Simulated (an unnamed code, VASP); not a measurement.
# SiTe2: VASP beside the unnamed code, part 2 of 2

Wanted: the spread between two codes on one cell, functional and k mesh. The cell is taken from a series of runs on this material, whose earlier steps may have relaxed, scaled, displaced or heated it; both programs get it as it stands.

VASP 6.6.1 and the unnamed code.

So far: Set-up; the unnamed code: zone-centre phonons, PBEsol.

**3. VASP: zone-centre phonons, PBEsol**

Level of this step: PBEsol; plane waves and PAW (Si, Te) (VASP).

The same cell, functional, mesh and smearing now go to VASP, with its own data sets.

Lines of VASP's logs that name or quote its potential files are left out.

INCAR

```
SYSTEM = SiTe2
PREC = Accurate
ENCUT = 500
EDIFF = 1E-08
NELM = 120
ISMEAR = 1
SIGMA = 0.15
LREAL = .FALSE.
ALGO = Normal
GGA = PS
NBANDS = 14
LORBIT = 11
LWAVE = .FALSE.
LCHARG = .FALSE.
ISIF = 2
LDIPOL = .TRUE.
IDIPOL = 3
DIPOL = 0.5 0.5 0.329
LVHAR = .TRUE.
IBRION = 8
LASPH = .TRUE.
GGA_COMPAT = .FALSE.
NELMDL = -8
KPAR = 2
```

POSCAR

```
SiTe2
1.0
    3.7394202481      0.0000000000      0.0000000000
   -1.8697101240      3.2384329303      0.0000000000
    0.0000000000      0.0000000000     30.4240000000
Si Te
1 2
Direct
    0.0000000000      0.0000000000      0.3286878780
    0.3333333333      0.6666666667      0.3818116380
    0.6666666667      0.3333333333      0.2755641179
```

KPOINTS

```
Automatic mesh
0
Gamma
15 15 1
0 0 0
```

Potentials, in the order of the species: Si and Te (PBE family, release 64).

The run is started by

```
$ mpirun -np 2 vasp_std
```

Numbers of over 12 decimals in the logs are rounded to 6 here.

Log:

```text
[banner, memory and clock lines left out]
running    2 mpi-ranks, on    1 nodes
 distrk:  each k-point on    1 cores,    2 groups
 distr:  one band on    1 cores,    1 groups

 POSCAR found type information on POSCAR SiTe
 POSCAR found :  2 types and       3 ions
|                                                                             |
|               ----> ADVICE to this user running VASP <----                  |
|                                                                             |
|     You enforced a specific xc type in the INCAR file but a different       |
|     [... a line on the potential file left out ...]
|     I HOPE YOU KNOW WHAT YOU ARE DOING!                                     |
|                                                                             |

 LDA part: xc-table for (Slater+PW92), standard interpolation
 POSCAR, INCAR and KPOINTS ok, starting setup
 FFT: planning ... GRIDC
 FFT: planning ... GRID_SOFT
 FFT: planning ... GRID
 WAVECAR not read
 entering main loop
       N       E                     dE             d eps       ncg     rms          rms(c)
DAV:   1     0.105035358176E+03    0.10504E+03   -0.42534E+03   756   0.730E+02
DAV:   2    -0.258445142717E+01   -0.10762E+03   -0.10034E+03  1272   0.124E+02
DAV:   3    -0.124805433756E+02   -0.98961E+01   -0.97470E+01  1036   0.477E+01
DAV:   4    -0.127759973129E+02   -0.29545E+00   -0.29472E+00  1002   0.102E+01
DAV:   5    -0.127867230646E+02   -0.10726E-01   -0.10725E-01  1212   0.209E+00
DAV:   6    -0.127868418326E+02   -0.11877E-03   -0.11877E-03  1090   0.184E-01
DAV:   7    -0.127868474952E+02   -0.56626E-05   -0.56623E-05  1208   0.364E-02
DAV:   8    -0.127868476267E+02   -0.13157E-06   -0.13199E-06  1152   0.405E-03    0.961E+00
DAV:   9    -0.126931992347E+02    0.93648E-01   -0.79270E-02   984   0.188E+00    0.525E+00
DAV:  10    -0.126620786262E+02    0.31121E-01   -0.67653E-02  1002   0.148E+00    0.484E-01
DAV:  11    -0.126616782464E+02    0.40038E-03   -0.75180E-03   996   0.544E-01    0.310E-01
DAV:  12    -0.126615611879E+02    0.11706E-03   -0.78252E-04  1196   0.165E-01    0.160E-01
DAV:  13    -0.126612567164E+02    0.30447E-03   -0.58122E-04   984   0.132E-01    0.136E-01
DAV:  14    -0.126613782119E+02   -0.12150E-03   -0.68423E-05   936   0.531E-02    0.324E-02
[...]
DAV:  22    -0.126617500665E+02   -0.46422E-05   -0.16532E-07   948   0.119E-03    0.483E-04
DAV:  23    -0.126617520210E+02   -0.19545E-05   -0.25909E-08   968   0.558E-04    0.335E-04
DAV:  24    -0.126617534497E+02   -0.14286E-05   -0.19570E-08   864   0.400E-04    0.386E-04
DAV:  25    -0.126617537950E+02   -0.34535E-06   -0.32274E-10   804   0.133E-04    0.175E-04
DAV:  26    -0.126617541204E+02   -0.32536E-06   -0.23833E-09   720   0.173E-04    0.951E-05
DAV:  27    -0.126617541607E+02   -0.40361E-07    0.43723E-10   786   0.665E-05    0.709E-05
DAV:  28    -0.126617541779E+02   -0.17212E-07    0.67048E-10   714   0.366E-05    0.387E-05
DAV:  29    -0.126617541826E+02   -0.46772E-08    0.71353E-10   732   0.215E-05
   1 F= -.12661754E+02 E0= -.12661472E+02  d E =-.845978E-03
 Linear response reoptimize wavefunctions to high precision
DAV:   1    -0.126617541841E+02   -0.14517E-08    0.73085E-10   696   0.113E-05
DAV:   2    -0.126617541840E+02    0.48203E-10    0.72976E-10   780   0.548E-06
 Linear response DOF=           4
 Linear response progress:
  Degree of freedom:   1/  4
       N       E                     dE             d eps       ncg     rms          rms(c)
RMM:   1    -0.189506733661E-01   -0.18951E-01    0.12524E-02  4356   0.842E-01
RMM:   2    -0.165071907803E-01    0.24435E-02   -0.14208E-03  2880   0.213E-01    0.977E-02
RMM:   3    -0.165398146321E-01   -0.32624E-04   -0.72251E-05  2910   0.523E-02    0.551E-02
RMM:   4    -0.166132844906E-01   -0.73470E-04   -0.29771E-05  2886   0.284E-02    0.531E-03
RMM:   5    -0.166029539100E-01    0.10331E-04   -0.14039E-06  3081   0.733E-03    0.227E-03
RMM:   6    -0.165947491437E-01    0.82048E-05   -0.18744E-07  3163   0.224E-03    0.866E-04
RMM:   7    -0.165954552468E-01   -0.70610E-06   -0.21949E-08  3099   0.783E-04    0.270E-04
RMM:   8    -0.165960498485E-01   -0.59460E-06   -0.43134E-09  3250   0.218E-04    0.591E-05
RMM:   9    -0.165961275585E-01   -0.77710E-07   -0.40371E-09  3046   0.113E-04    0.405E-05
RMM:  10    -0.165961355578E-01   -0.79992E-08   -0.13031E-09  3391   0.310E-05    0.514E-06
 first order change of Fermi-energy  -0.16957E-03
 force on displaced ion       1 direction 1 :  -4.060   0.000   0.000
 Linear response progress:
  Degree of freedom:   2/  4
       N       E                     dE             d eps       ncg     rms          rms(c)
RMM:   1    -0.336364192477E-01   -0.33636E-01    0.17208E-02  1831   0.884E-01
RMM:   2    -0.314615647675E-01    0.21749E-02   -0.17359E-03  1289   0.232E-01    0.227E-01
RMM:   3    -0.292679151535E-01    0.21936E-02   -0.48343E-03  1518   0.193E-01    0.156E-01
RMM:   4    -0.280106780499E-01    0.12572E-02   -0.64109E-04  1258   0.919E-02    0.621E-02
RMM:   5    -0.280311341812E-01   -0.20456E-04   -0.10681E-04  1288   0.454E-02    0.231E-02
RMM:   6    -0.280536263988E-01   -0.22492E-04   -0.35246E-06  1338   0.108E-02    0.173E-02
RMM:   7    -0.281004374621E-01   -0.46811E-04   -0.39053E-06  1379   0.919E-03    0.388E-03
RMM:   8    -0.281010666954E-01   -0.62923E-06   -0.14426E-07  1373   0.194E-03    0.150E-03
RMM:   9    -0.281182893966E-01   -0.17223E-04   -0.12804E-06  1372   0.389E-03    0.631E-04
RMM:  10    -0.281221930756E-01   -0.39037E-05   -0.89441E-08  1399   0.100E-03    0.440E-04
RMM:  11    -0.281262908338E-01   -0.40978E-05   -0.26853E-07  1378   0.131E-03    0.289E-04
RMM:  12    -0.281267832471E-01   -0.49241E-06   -0.11051E-07  1458   0.571E-04    0.112E-04
RMM:  13    -0.281266239090E-01    0.15934E-06   -0.79685E-08  1432   0.489E-04    0.107E-04
RMM:  14    -0.281263661606E-01    0.25775E-06   -0.10151E-07  1494   0.291E-04    0.357E-05
RMM:  15    -0.281258987624E-01    0.46740E-06   -0.10810E-07  1457   0.216E-04    0.276E-05
RMM:  16    -0.281253280333E-01    0.57073E-06   -0.55272E-08  1483   0.111E-04    0.217E-05
RMM:  17    -0.281251622599E-01    0.16577E-06    0.41527E-09  1450   0.343E-05    0.355E-06
RMM:  18    -0.281250410354E-01    0.12122E-06    0.18646E-08  1415   0.213E-05    0.494E-06
RMM:  19    -0.281250209929E-01    0.20043E-07   -0.16704E-10  1264   0.700E-06    0.145E-06
RMM:  20    -0.281250224366E-01   -0.14437E-08   -0.66167E-10  1217   0.392E-06    0.640E-07
 first order change of Fermi-energy   0.26441E-01
 force on displaced ion       1 direction 3 :   0.000  -0.000  -4.885
 Linear response progress:
  Degree of freedom:   3/  4
       N       E                     dE             d eps       ncg     rms          rms(c)
RMM:   1    -0.409367966909E-01   -0.40937E-01    0.33351E-02  7619   0.104E+00
RMM:   2    -0.404622467163E-01    0.47455E-03   -0.20748E-03  5160   0.281E-01    0.710E-02
RMM:   3    -0.405237481188E-01   -0.61501E-04   -0.12984E-04  5156   0.682E-02    0.510E-02
RMM:   4    -0.405956307028E-01   -0.71883E-04   -0.21556E-05  5293   0.275E-02    0.142E-02
RMM:   5    -0.406207898545E-01   -0.25159E-04   -0.18265E-06  5510   0.878E-03    0.349E-03
RMM:   6    -0.406160337155E-01    0.47561E-05   -0.17643E-07  5561   0.259E-03    0.555E-04
RMM:   7    -0.406150074442E-01    0.10263E-05   -0.99685E-09  5866   0.758E-04    0.261E-04
RMM:   8    -0.406152240576E-01   -0.21661E-06    0.16638E-07  5746   0.284E-04    0.107E-04
RMM:   9    -0.406155478415E-01   -0.32378E-06    0.64808E-08  5789   0.147E-04    0.248E-05
RMM:  10    -0.406155179156E-01    0.29926E-07    0.78271E-08  5902   0.543E-05    0.939E-06
RMM:  11    -0.406155200305E-01   -0.21149E-08   -0.75298E-09  5679   0.205E-05    0.558E-06
 first order change of Fermi-energy  -0.44568E-05
 force on displaced ion       2 direction 1 :  -2.627   0.003   0.003
 Linear response progress:
  Degree of freedom:   4/  4
       N       E                     dE             d eps       ncg     rms          rms(c)
RMM:   1    -0.881373230497E-01   -0.88137E-01    0.11691E-01  2150   0.143E+00
RMM:   2    -0.777844275846E-01    0.10353E-01   -0.65436E-03  1353   0.514E-01    0.206E-01
RMM:   3    -0.750292994217E-01    0.27551E-02   -0.75664E-03  1512   0.275E-01    0.168E-01
RMM:   4    -0.732001421805E-01    0.18292E-02   -0.81329E-04  1261   0.114E-01    0.635E-02
RMM:   5    -0.731797199643E-01    0.20422E-04   -0.15156E-04  1317   0.508E-02    0.224E-02
RMM:   6    -0.732549751106E-01   -0.75255E-04   -0.71056E-06  1352   0.140E-02    0.158E-02
RMM:   7    -0.733791882579E-01   -0.12421E-03   -0.75948E-06  1396   0.115E-02    0.313E-03
RMM:   8    -0.733889045179E-01   -0.97163E-05   -0.56860E-07  1396   0.319E-03    0.194E-03
RMM:   9    -0.734533263123E-01   -0.64422E-04   -0.18838E-06  1346   0.467E-03    0.872E-04
RMM:  10    -0.734679297054E-01   -0.14603E-04   -0.35421E-07  1394   0.159E-03    0.628E-04
RMM:  11    -0.734880381581E-01   -0.20108E-04   -0.12442E-06  1377   0.259E-03    0.334E-04
RMM:  12    -0.734882722755E-01   -0.23412E-06   -0.56359E-07  1440   0.529E-04    0.286E-04
RMM:  13    -0.734902541824E-01   -0.19819E-05   -0.56706E-07  1462   0.105E-03    0.187E-04
RMM:  14    -0.734898508252E-01    0.40336E-06   -0.70854E-07  1458   0.532E-04    0.948E-05
RMM:  15    -0.734879752809E-01    0.18755E-05   -0.18860E-07  1482   0.525E-04    0.903E-05
RMM:  16    -0.734876219639E-01    0.35332E-06   -0.25126E-07  1443   0.122E-04    0.316E-05
RMM:  17    -0.734865314887E-01    0.10905E-05   -0.13930E-07  1454   0.112E-04    0.205E-05
RMM:  18    -0.734864241625E-01    0.10733E-06   -0.20214E-07  1463   0.421E-05    0.730E-06
RMM:  19    -0.734862484812E-01    0.17568E-06   -0.62271E-08  1419   0.271E-05    0.290E-06
RMM:  20    -0.734862475111E-01    0.97009E-09   -0.37376E-08  1375   0.120E-05    0.342E-06
 first order change of Fermi-energy   0.98658E+00
 force on displaced ion       2 direction 3 :  -0.000   0.000 -10.281
 Linear response finished
```

Hardware: 2 MPI ranks of AMD EPYC 9R45 (Zen 5), shared host.

Parts of OUTCAR (step 3):

```text
ion  position               nearest neighbor table
   1  0.000  0.000  0.329-   2 2.70   2 2.70   2 2.70   3 2.70   3 2.70   3 2.70
   2  0.333  0.667  0.382-   1 2.70   1 2.70   1 2.70
   3  0.667  0.333  0.276-   1 2.70   1 2.70   1 2.70

  LATTYP: Found a hexagonal cell.
 ALAT       =     3.7394202481
 C/A-ratio  =     8.1360205544

 Subroutine GETGRP returns: Found 12 space group operations
 (whereof  6 operations were pure point group operations)

The static configuration has the point symmetry C_3v.
 The point group associated with its full space group is D_3d.

 Found     27 irreducible k-points:

   k-points           NKPTS =     27   k-points in BZ     NKDIM =     27   number of bands    NBANDS=     14

   dimension x,y,z NGX =    28 NGY =   28 NGZ =  224
   dimension x,y,z NGXF=    56 NGYF=   56 NGZF=  448

   ENCUT  =  500.0 eV  36.75 Ry    6.06 a.u.   6.82  6.82 55.47*2*pi/ulx,y,z

   NELECT =      16.0000    total number of electrons

 k-points in reciprocal lattice and weights: Automatic mesh
   0.00000000  0.00000000  0.00000000       0.004
   0.06666667 -0.00000000  0.00000000       0.027
   0.13333333 -0.00000000  0.00000000       0.027
   0.20000000 -0.00000000  0.00000000       0.027
   0.26666667 -0.00000000  0.00000000       0.027
   0.33333333 -0.00000000  0.00000000       0.027
   0.40000000 -0.00000000  0.00000000       0.027
   0.46666667 -0.00000000  0.00000000       0.027
   0.06666667  0.06666667  0.00000000       0.027
[...]
0.33333333  0.26666667  0.00000000       0.053
   0.33333333  0.33333333  0.00000000       0.009

 dipolmoment           0.000000      0.000000      0.000000 electrons x Angstroem

 average (electrostatic) potential at core
       1 -92.1902       2 -96.4286       3 -96.4286

  Total        0.0774626      0.0774626      0.1171365      0.0000000      0.0000000     -0.0000000
  in kB        0.3368581      0.3368581      0.5093863      0.0000000      0.0000000     -0.0000000
  external PRESSURE =       0.3943675 kB  Pullay stress =       0.0000000 kB

  energy-cutoff  :      500.00
  volume of cell :      368.43
      direct lattice vectors                 reciprocal lattice vectors
     3.739420248  0.000000000  0.000000000     0.267421133  0.154395663  0.000000000
    -1.869710124  3.238432930  0.000000000     0.000000000  0.308791326  0.000000000
     0.000000000  0.000000000 30.424000000     0.000000000  0.000000000  0.032868788

 POSITION                                       TOTAL-FORCE (eV/Angst)
 -----------------------------------------------------------------------------------
      0.00000      0.00000     10.00000         0.000000      0.000000     -0.000000
     -0.00000      2.15896     11.61624        -0.000000     -0.000000      0.037382
      1.86971      1.07948      8.38376         0.000000      0.000000     -0.037382
 -----------------------------------------------------------------------------------
    total drift:                               -0.000000      0.000000      0.000005

 Eigenvectors and eigenvalues of the dynamical matrix
 ----------------------------------------------------

   1 f  =    8.323973 THz    52.301066 2PiTHz  277.657859 cm-1    34.425172 meV
             X         Y         Z           dx          dy          dz
      0.000000  0.000000 10.000000     0.000000   -0.000000    0.806273
     -0.000000  2.158955 11.616237    -0.000000    0.000000   -0.418284
      1.869710  1.079478  8.383763    -0.000000    0.000000   -0.418284

   2 f  =    6.264291 THz    39.359702 2PiTHz  208.954258 cm-1    25.907014 meV
             X         Y         Z           dx          dy          dz
      0.000000  0.000000 10.000000     0.535420    0.783384   -0.000000
     -0.000000  2.158955 11.616237    -0.125944   -0.184271   -0.000000
      1.869710  1.079478  8.383763    -0.125944   -0.184271    0.000000

   3 f  =    6.264291 THz    39.359702 2PiTHz  208.954258 cm-1    25.907014 meV
             X         Y         Z           dx          dy          dz
      0.000000  0.000000 10.000000    -0.783384    0.535420    0.000000
     -0.000000  2.158955 11.616237     0.184271   -0.125944    0.000000
      1.869710  1.079478  8.383763     0.184271   -0.125944   -0.000000

   4 f  =    4.454673 THz    27.989535 2PiTHz  148.591893 cm-1    18.423038 meV
             X         Y         Z           dx          dy          dz
      0.000000  0.000000 10.000000    -0.000000    0.000000    0.000000
     -0.000000  2.158955 11.616237     0.000000   -0.000000   -0.707107
      1.869710  1.079478  8.383763    -0.000000    0.000000    0.707107

   5 f  =    2.480339 THz    15.584431 2PiTHz   82.735210 cm-1    10.257854 meV
             X         Y         Z           dx          dy          dz
      0.000000  0.000000 10.000000     0.000000   -0.000000    0.000000
     -0.000000  2.158955 11.616237    -0.398996   -0.583783    0.000000
      1.869710  1.079478  8.383763     0.398996    0.583783    0.000000

   6 f  =    2.480339 THz    15.584431 2PiTHz   82.735210 cm-1    10.257854 meV
             X         Y         Z           dx          dy          dz
      0.000000  0.000000 10.000000     0.000000   -0.000000   -0.000000
     -0.000000  2.158955 11.616237     0.583783   -0.398996   -0.000000
      1.869710  1.079478  8.383763    -0.583783    0.398996   -0.000000

   7 f/i=    0.005183 THz     0.032568 2PiTHz    0.172899 cm-1     0.021437 meV
             X         Y         Z           dx          dy          dz
      0.000000  0.000000 10.000000     0.299182    0.100627    0.000000
     -0.000000  2.158955 11.616237     0.635949    0.213896    0.000000
      1.869710  1.079478  8.383763     0.635949    0.213896    0.000000

   8 f/i=    0.005183 THz     0.032568 2PiTHz    0.172899 cm-1     0.021437 meV
             X         Y         Z           dx          dy          dz
      0.000000  0.000000 10.000000     0.100627   -0.299182   -0.000000
     -0.000000  2.158955 11.616237     0.213896   -0.635949   -0.000000
      1.869710  1.079478  8.383763     0.213896   -0.635949   -0.000000

   9 f/i=    2.690796 THz    16.906768 2PiTHz   89.755285 cm-1    11.128232 meV
             X         Y         Z           dx          dy          dz
      0.000000  0.000000 10.000000    -0.000000   -0.000000    0.591543
     -0.000000  2.158955 11.616237    -0.000000   -0.000000    0.570121
      1.869710  1.079478  8.383763    -0.000000   -0.000000    0.570121

 ELASTIC MODULI CONTR FROM IONIC RELAXATION (kBar)
 Direction    XX          YY          ZZ          XY          YZ          ZX
 --------------------------------------------------------------------------------
 XX         -23.5000    -12.5362    -64.5557     -0.0000     13.4557      0.0000
 YY         -12.5362    -23.5000    -64.5557     -0.0000    -13.4557     -0.0000
 ZZ         -64.5557    -64.5557   -231.2920     -0.0000      0.0000      0.0000
 XY          -0.0000     -0.0000     -0.0000     -5.4819     -0.0000     22.3741
 YZ          13.4557    -13.4557      0.0000     -0.0000    -33.0275     -0.0000
 ZX           0.0000     -0.0000      0.0000     22.3741     -0.0000    -91.3186
 --------------------------------------------------------------------------------

 vacuum level on the upper side and lower side of the slab         2.484         2.484
```

Energies printed during the response cycles are not total energies of the cell. The PAW data sets were made with PBE, which is usual practice but a small mismatch for other functionals.

**4. Side by side**

Known differences besides the potentials themselves: the unnamed code cuts the interaction across the vacuum, VASP repeats the sheet with a dipole correction (LDIPOL); the data sets hold 36 valence electrons in the unnamed code (on its default PAW (the set named soft_2) files) and 16 in VASP; the cutoff is 420 eV in the unnamed code and 500 eV in VASP; the unnamed code makes its cores anew for this functional, VASP keeps those of its PBE data sets. Total energies have different zeros and are not compared.

Compared:

| quantity | unnamed code | VASP | difference |
| --- | --- | --- | --- |
| frequency 1 of the sorted lists (cm⁻¹) | 0.0 | -89.8 | +89.8 |

That frequency is where the two lists differ most. Here are all the zone-centre modes by rising frequency (cm⁻¹; imaginary ones negative). Three are rigid translations and should lie at zero:

| program | modes |
| --- | --- |
| unnamed code | 0.0, 0.0, 0.0, 82.0, 82.0, 147.7, 205.7, 205.7, 304.1 |
| VASP | -89.8, -0.2, -0.2, 82.7, 82.7, 148.6, 209.0, 209.0, 277.7 |

Not compared: the zone-centre modes one by one (VASP has an acoustic mode far from zero). Where the cell holds vacuum, a pressure given here is an average over it and none of the material.

**5. Summary of results**

```yaml
difference_in_frequency_1_of_the_sorted_lists_zone_centre_phonons_pbesol: 90 cm⁻¹
```

What this shows: The difference in frequency 1 of the sorted lists is 90 cm⁻¹ (zone-centre phonons, PBEsol). The data sets hold unlike numbers of valence electrons (36 in the unnamed code and 16 in VASP), so part of the differences may come from the potentials. What causes the difference of the zone-centre phonons, PBEsol pair stays open here. 1 further pair of this series is not shown here. How closely two codes agree says nothing of how well the functional describes the real material.

**Correction: the dipole correction in a response run**

The input of VASP's phonon run in step 3 combines linear response (IBRION = 8) with the dipole correction (LDIPOL). VASP doesn't warn of that, but in this version the combination can spoil the modes that move atoms along the normal. The modes show it: a free slab can be moved in any direction at no cost, so three of them must be zero, yet only two lie within 10 cm⁻¹ of zero.

The rerun leaves the dipole correction out. Changes to INCAR:

```diff
-LDIPOL = .TRUE.
-IDIPOL = 3
-DIPOL = 0.5 0.5 0.329
-LVHAR = .TRUE.
-KPAR = 2
+KPAR = 4
```

KPAR shares the k points among the ranks. Before and after:

| run | LDIPOL |
| --- | --- |
| first run | on |
| rerun | off |
| finite displacements | on |

The modes in cm⁻¹, with imaginary ones negative and each column sorted, so that a row need not be the same vibration throughout:

| no. | first run | rerun | finite displacements | unnamed code, unchanged |
| --- | --- | --- | --- | --- |
| 1 | -89.8 | -0.2 | 0.0 | 0.0 |
| 2 | -0.2 | -0.2 | 0.0 | 0.0 |
| 3 | -0.2 | 0.0 | 0.0 | 0.0 |
| 4 | 82.7 | 82.7 | 82.8 | 82.0 |
| 5 | 82.7 | 82.7 | 82.8 | 82.0 |
| 6 | 148.6 | 148.6 | 148.6 | 147.7 |
| 7 | 209.0 | 209.0 | 208.9 | 205.7 |
| 8 | 209.0 | 209.0 | 208.9 | 205.7 |
| 9 | 277.7 | 306.8 | 306.9 | 304.1 |

Finite displacements (IBRION = 6) are an independent check, and do work with the dipole correction. Row by row, the rerun and that check differ by at most 0.2 cm⁻¹. The first run was on 2 MPI ranks of AMD EPYC 9R45 (Zen 5), shared host. The new runs used another build of VASP 6.6.1, on 4 MPI ranks of AMD EPYC (Zen 4) in a virtual machine, shared host.

Row by row, the first run and the rerun differ most at no. 1 (-89.8 against -0.2 cm⁻¹) and no. 9 (277.7 against 306.8 cm⁻¹). Row by row, the rerun and the unnamed code differ by at most 3.3 cm⁻¹. These values supersede the first ones. Other numbers and conclusions above still rest on the first settings, and may be off too.

[Lines on the potential files, build, host, timing and source positions are cut from VASP's logs without a mark.]

[Logs are printed without paths, hosts, clocks, repeated set-up lines and the standing remarks that a program may print on its own settings, such as how far it seeks lower states.]

[Hosts, paths, dates, database ids (printed as entryN), source tags and the programs' standing remarks are cut or masked in the printed files.]

[VASP runs that did not converge can be left out without a line of their own.]
